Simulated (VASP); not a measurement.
# Germanium: GW quasiparticle gap, part 4 of 4

Wanted: how far GW moves the Kohn-Sham levels of Germanium. The cell has space group Fd-3m. The start is a cell from a database of measured crystal structures.

VASP 6.6.1, plane waves and PAW; the level of theory is named at each step.

So far, gap on the k-mesh (eV): step 4 (a start with a gap) 0.807; step 5 (empty bands) 0.807.

## 6. evGW0 (continued)

Level of this step: evGW0 on HSE06; plane waves and PAW (Ge_d_GW) (VASP).

From OUTCAR (step 6):

```text
   NELECT =      28.0000    total number of electrons

 E-fermi :   3.1585

 QP shifts <psi_nk| G(iteration)W_0 |psi_nk>: iteration 1
 for sc-GW calculations column KS-energies equals QP-energies in previous step
 and V_xc(KS)=  KS-energies - (<T + V_ion + V_H > + <T+V_H+V_ion>^1  + <V_x>^1)
 k-point   1 :       0.0000    0.0000    0.0000
  band No.  KS-energies  QP-energies   sigma(KS)   V_xc(KS)     V^pw_x(r,r')   Z            occupation Imag(sigma)
    ...
     11     -11.3105     -10.8358     -12.0160     -12.7144     -17.8550       0.6797       2.0000       0.9406
     12       2.7551       2.4548     -12.5950     -12.2137     -13.0408       0.7874       2.0000       0.0292
     13       2.7551       2.4548     -12.5950     -12.2137     -13.0408       0.7874       2.0000       0.0292
     14       2.7551       2.4548     -12.5950     -12.2137     -13.0408       0.7874       2.0000       0.0292
     15       3.5900       3.7346     -11.9210     -12.1047      -8.2328       0.7871       0.0000      -0.1235
     16       5.9850       5.7907     -10.3983     -10.1490      -6.3315       0.7796       0.0000      -0.1616
     17       5.9850       5.7907     -10.3983     -10.1490      -6.3315       0.7796       0.0000      -0.1616
     18       5.9850       5.7907     -10.3983     -10.1490      -6.3315       0.7796       0.0000      -0.1616
    ...

 k-point   2 :       0.1667    0.0000    0.0000
  band No.  KS-energies  QP-energies   sigma(KS)   V_xc(KS)     V^pw_x(r,r')   Z            occupation Imag(sigma)
    ...
     11     -10.9380     -10.4833     -12.0568     -12.7218     -17.7541       0.6839       2.0000       0.9122
     12      -0.5409      -0.6553     -12.3050     -12.1558     -13.6158       0.7666       2.0000       0.0814
     13       2.2030       1.9146     -12.3704     -12.0025     -12.9344       0.7840       2.0000       0.0331
     14       2.2030       1.9146     -12.3704     -12.0025     -12.9344       0.7840       2.0000       0.0331
     15       4.3997       4.3643     -10.8967     -10.8517      -7.1421       0.7880       0.0000      -0.1379
     16       6.7260       6.5107     -10.5694     -10.2917      -6.3118       0.7755       0.0000      -0.1753
     17       6.7260       6.5107     -10.5694     -10.2917      -6.3118       0.7755       0.0000      -0.1753
     18       7.7200       7.5190     -10.9202     -10.6603      -6.4096       0.7735       0.0000      -0.1945
    ...

 QP shifts <psi_nk| G(iteration)W_0 |psi_nk>: iteration 2
 k-point   1 :       0.0000    0.0000    0.0000
  band No. old QP-enery  QP-energies   sigma(KS)   T+V_ion+V_H  V^pw_x(r,r')   Z            occupation Imag(sigma)
    ...
     11     -10.8358     -10.7523     -12.1173       1.4039     -17.8550       0.6819       2.0000       0.8733
     12       2.4548       2.4079     -12.5736      14.9688     -13.0408       0.7870       2.0000       0.0311
     13       2.4548       2.4079     -12.5736      14.9688     -13.0408       0.7870       2.0000       0.0311
     14       2.4548       2.4079     -12.5736      14.9688     -13.0408       0.7870       2.0000       0.0311
     15       3.7346       3.7222     -11.9760      15.6947      -8.2328       0.7841       0.0000      -0.1271
     16       5.7907       5.7457     -10.4010      16.1340      -6.3315       0.7790       0.0000      -0.1613
     17       5.7907       5.7457     -10.4010      16.1340      -6.3315       0.7790       0.0000      -0.1613
     18       5.7907       5.7457     -10.4010      16.1340      -6.3315       0.7790       0.0000      -0.1613
    ...

 QP shifts <psi_nk| G(iteration)W_0 |psi_nk>: iteration 3
 k-point   1 :       0.0000    0.0000    0.0000
  band No. old QP-enery  QP-energies   sigma(KS)   T+V_ion+V_H  V^pw_x(r,r')   Z            occupation Imag(sigma)
    ...
     11     -10.7523     -10.7398     -12.1379       1.4039     -17.8550       0.6837       2.0000       0.8603
     12       2.4079       2.3992     -12.5720      14.9688     -13.0408       0.7868       2.0000       0.0313
     13       2.4079       2.3992     -12.5720      14.9688     -13.0408       0.7868       2.0000       0.0313
     14       2.4079       2.3992     -12.5720      14.9688     -13.0408       0.7868       2.0000       0.0313
     15       3.7222       3.7162     -11.9802      15.6947      -8.2328       0.7840       0.0000      -0.1274
     16       5.7457       5.7360     -10.4008      16.1340      -6.3315       0.7790       0.0000      -0.1612
     17       5.7457       5.7360     -10.4008      16.1340      -6.3315       0.7790       0.0000      -0.1612
     18       5.7457       5.7360     -10.4008      16.1340      -6.3315       0.7790       0.0000      -0.1612
    ...

 QP shifts <psi_nk| G(iteration)W_0 |psi_nk>: iteration 4
 k-point   1 :       0.0000    0.0000    0.0000
  band No. old QP-enery  QP-energies   sigma(KS)   T+V_ion+V_H  V^pw_x(r,r')   Z            occupation Imag(sigma)
    ...
     11     -10.7398     -10.7384     -12.1417       1.4039     -17.8550       0.6835       2.0000       0.8580
     12       2.3992       2.3974     -12.5719      14.9688     -13.0408       0.7868       2.0000       0.0313
     13       2.3992       2.3974     -12.5719      14.9688     -13.0408       0.7868       2.0000       0.0313
     14       2.3992       2.3974     -12.5719      14.9688     -13.0408       0.7868       2.0000       0.0313
     15       3.7162       3.7146     -11.9806      15.6947      -8.2328       0.7840       0.0000      -0.1275
     16       5.7360       5.7340     -10.4006      16.1340      -6.3315       0.7789       0.0000      -0.1612
     17       5.7360       5.7340     -10.4006      16.1340      -6.3315       0.7789       0.0000      -0.1612
     18       5.7360       5.7340     -10.4006      16.1340      -6.3315       0.7789       0.0000      -0.1612
    ...

[... 9 parts as in an earlier step ...]

[... 28 further parts left out ...]
```

This step gave:

```yaml
quasiparticle_gap_on_the_mesh: 1.085 eV
smallest_direct_quasiparticle_gap_on_the_mesh: 1.317 eV
gap_of_the_starting_orbitals_on_the_mesh: 0.8068 eV
```

QP gap by iteration, by row:

```tsv
iteration	gap (eV)	direct gap (eV)
1	1.064	1.28
2	1.083	1.314
3	1.084	1.317
4	1.085	1.317
```

GW takes the gap from 0.807 to 1.085 eV. Spin-orbit coupling is left out. The value holds for 252 bands, ENCUTGW = 180 eV and this mesh, and isn't shown to be converged in them. VASP warns that the automatic setting of its frequency mesh failed and advises more k points, so the value is in doubt.

## 7. Outcome

| Property | Result |
| --- | --- |
| evGW0 on HSE06, 252 bands, ENCUTGW 180 eV, NOMEGA 48, mesh 6×6×6 | 0.807 → 1.085 eV |

In words: evGW0 gives a quasiparticle gap of 1.085 eV on the mesh, 0.28 eV over the HSE06 gap on the same mesh. On this mesh the starting valence top lies at Γ and the conduction bottom at (0.5, 0, 0), so the starting gap is indirect. In evGW0 the first pass, which is the one-shot result, gives 1.064 eV and pass 4 gives 1.085 eV; the last pass changed the gap by +0 meV, so the loop is converged. Bands, response cutoff and mesh weren't tested for convergence, and band edges off the mesh aren't seen. The orbitals give an independent-particle dielectric component as large as 30 on this mesh, so the screening is unlikely to be converged. In Ge_d_GW the d shell is in the valence without all the semicore s and p states of the same shell; those stay frozen in the core, and how far that moves the GW gap wasn't tested here. Spin-orbit coupling is left out; with Ge in the cell it can split or shift band edges, by an amount that depends on which atoms form them and isn't tested here. VASP warned that the automatic setting of its frequency mesh failed, and advised more k points, in all GW runs. Those values are in doubt. Not tabulated here, as repeats of values shown or as unfit to read for their mesh, reference level or band range: eps2 curves (empty bands); eps1 curves and static values (empty bands).

Measured cost of this study's runs, whether or not they are used above (VASP, Ge, 2 atoms, k-mesh 6×6×6, cutoff 400 eV), all on 4 MPI ranks of Intel Xeon 6975P-C (Granite Rapids), shared host:

| run | level | bands | screening cutoff | wall time |
| --- | --- | --- | --- | --- |
| SCF and bands | LDA | – | – | 8 s |
| SCF | LDA | – | – | 2 s |
| SCF | HSE06 | – | – | 4 min |
| empty bands | HSE06 | – | – | 17 min |
| ALGO = EVGW0 | HSE06 | 252 | 180 eV | 23 min |

Each time is that of one step. Some steps read the files of earlier runs, which need not all be listed here.

## Correction: the frequency grid was too coarse

The log of the evGW0 run holds a warning that should have been acted on:

```text
 -----------------------------------------------------------------------------
|                                                                             |
|           W    W    AA    RRRRR   N    N  II  N    N   GGGG   !!!           |
|           W    W   A  A   R    R  NN   N  II  NN   N  G    G  !!!           |
|           W    W  A    A  R    R  N N  N  II  N N  N  G       !!!           |
|           W WW W  AAAAAA  RRRRR   N  N N  II  N  N N  G  GGG   !            |
|           WW  WW  A    A  R   R   N   NN  II  N   NN  G    G                |
|           W    W  A    A  R    R  N    N  II  N    N   GGGG   !!!           |
|                                                                             |
|     Automatic setting of frequency mesh for GW failed. Frequency mesh       |
|     properly not suitable for determining QP energies. Consider             |
|     increasing number of kpoints.                                           |
|                                                                             |
 -----------------------------------------------------------------------------
```

NOMEGA = 48 has to cover frequencies up to 218 eV, and near 10 eV its points are 0.46 eV apart. Its first step, 0.43 eV, is too large beside a starting gap of 0.81 eV. The warning suggests more k points, but the grid itself can be refined on the same mesh. Unless CSHIFT is set, fewer frequencies also mean a wider broadening of the response, and a wide broadening shifts the quasiparticle levels.

The rerun takes more frequencies, sets the end of the grid's dense part (OMEGAMAX), and fixes CSHIFT so that grid and broadening can be tested one at a time. After a fresh ground state and empty bands, the GW step runs with these changes:

```diff
-NOMEGA = 48
+NOMEGA = 384
+MAXMEM = 1400
+OMEGAMAX = 30
+CSHIFT = 0.2
```

MAXMEM only caps each rank's memory. Started by `mpirun -np 14 vasp_std`, it gives these band edges in OUTCAR:

```text
 k-point   1 :       0.0000    0.0000    0.0000
  band No. old QP-enery  QP-energies   sigma(KS)   T+V_ion+V_H  V^pw_x(r,r')   Z            occupation Imag(sigma)
    ...
     14       2.4228       2.4205     -12.5489      14.9688     -13.0408       0.7818       2.0000       0.0052
    ...
 k-point   4 :       0.5000    0.0000    0.0000
  band No. old QP-enery  QP-energies   sigma(KS)   T+V_ion+V_H  V^pw_x(r,r')   Z            occupation Imag(sigma)
    ...
     15       3.4646       3.4622     -10.6476      14.1092      -7.0333       0.7839       0.0000      -0.0521
```

The series that tests it:

| run | NOMEGA | OMEGAMAX (eV) | CSHIFT (eV) | spacing near 10 eV (eV) | grid warning | gap (eV) | wall time |
| --- | --- | --- | --- | --- | --- | --- | --- |
| first run | 48 | default | default | 0.46 | yes | 1.085 | 23 min |
| the same again | 48 | default | default | 0.46 | yes | 1.085 | 20 min |
| test | 192 | 30 | 0.4 | 0.30 | no | 1.062 | 24 min |
| test | 192 | 30 | 0.2 | 0.30 | no | 1.041 | 31 min |
| rerun | 384 | 30 | 0.2 | 0.15 | no | 1.042 | 32 min |

Doubling the grid from 192 to 384 points moves the gap by 1 meV, and the warning is gone. Halving the broadening from 0.4 to 0.2 eV moves it by 20 meV. So the frequency integration is now good to about 0.02 eV. The first run was on 4 MPI ranks of Intel Xeon 6975P-C (Granite Rapids), shared host. The new runs used another build of VASP 6.6.1, on 14 MPI ranks of AMD EPYC (Zen 3) in a virtual machine, shared host.

The quasiparticle gap on this mesh is 1.04 eV, not 1.08 eV: the first grid put it 0.04 eV (4 %) too high. The GW correction to the starting gap is +0.23 eV in place of +0.28 eV. The smallest direct gap goes from 1.32 to 1.27 eV. Any other number above that rests on the quasiparticle levels is still that of the coarse grid. The reruns keep the bands, response cutoff and k mesh of the first, so they say nothing about convergence in those.

[Lines on the potential files, build, host, timing and source positions are cut from VASP's logs without a mark.]

[Logs are printed without paths, hosts, clocks, repeated set-up lines and the standing remarks that a program may print on its own settings, such as how far it seeks lower states.]

[Hosts, paths, dates, database ids (printed as entryN), source tags and the programs' standing remarks are cut or masked in the printed files.]

[Pressures printed for these runs are not shown converged in the cutoff: they can be off by several GPa and have the wrong sign.]

[In band tables of VASP the shares of atoms and orbitals are scaled to a sum of 1 inside the atoms' spheres.]
